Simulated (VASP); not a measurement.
Input of a VASP 6.6.1 run:

INCAR

```
SYSTEM = MgO
  ALGO = Normal
  EDIFF = 1E-6
  ENCUT = 600
  GGA = CA
  GGA_COMPAT = .False.
  ISIF = 2
  ISMEAR = 0
  LASPH = .True.
  LCHARG = .True.
  LELF = .True.
  LREAL = .False.
  LVHAR = .True.
  LWAVE = .False.
  NBANDS = 60
  NELM = 120
  PREC = Accurate
  SIGMA = 0.05
```

Contents of KPOINTS:

```
k-points
0
Gamma
  9 9 2
  0 0 0
```

The input POSCAR:

```
MgO
1.0
    2.0806186598     -2.0806186598      0.0000000000
    2.0806186598      0.0000000000     -2.0806186598
    8.5825519716      8.3224746391      8.0623973066
Mg O
6 6
Direct
    1.0000000000     -0.0468750000      0.3750000000
    0.3333333333      0.3072916667      0.2083333333
    0.6666666667      0.5989583333      0.5416666667
    1.0000000000      0.8906250000      0.8750000000
    0.3333333333      0.2447916667      0.7083333333
    0.6666666667      0.6614583333      0.0416666667
    0.6666666667      0.6302083333      0.2916666667
    0.0000000000     -0.0156250000      0.1250000000
    0.3333333333      0.2760416667      0.4583333333
    0.6666666667      0.5677083333      0.7916666667
    1.0000000000      0.9218750000      0.6250000000
    0.3333333333      0.2135416667      0.9583333333
```

Potentials or basis: VASP PAW LDA potentials, release 64 (Mg_sv, O).

Run with:

```console
$ cat potpaw_LDA.64/Mg_sv/POTCAR potpaw_LDA.64/O/POTCAR > POTCAR
$ mpirun -np 1 vasp_std > vasp.out
```

Task: Predict the largest force.

Result: 1.948 eV/Å.

Task: Estimate the pressure.

Result: 1.4 GPa.

Stress tensor (GPa, compression positive):
```
-0.87 -1.19  0.75
-1.19  0.34  1.76
 0.75  1.76  4.88
```

Caveat: the cutoff is under 1.25 times the usual one of these potentials, so pressure, stress and relaxed cells hold a basis-set (Pulay) error; forces of over 1 eV/Å act on the atoms, so gaps and moduli don't describe the material at rest.

Checking the settings:

There is a fault in the input of the VASP run above. ENCUT = 600 eV leaves little margin over the default cutoff (ENMAX) of the Mg_sv potential. An incomplete basis shows most in the stress, where it acts as a false pressure (Pulay stress), and so also in a relaxed cell. The usual choice for stresses is about 1.3 times the largest ENMAX.

So the calculation was run again with this line in the INCAR, and nothing else changed:

```
ENCUT = 650
```

|  | first run | second run |
| --- | --- | --- |
| pressure (GPa) | 1.45 | 1.06 |
| largest force on an atom (eV/Å) | 1.948 | 1.950 |

With the change the pressure falls by 0.39 GPa. As far as this setting goes, the second run's values are the better ones. The other settings and the input cell are as before, and weren't tested.

Both runs used VASP 6.6.1, the later one in a build with local bug fixes that don't change this comparison. The second took 6.4 min on one core of an Intel Xeon 6975P-C, on a shared host.
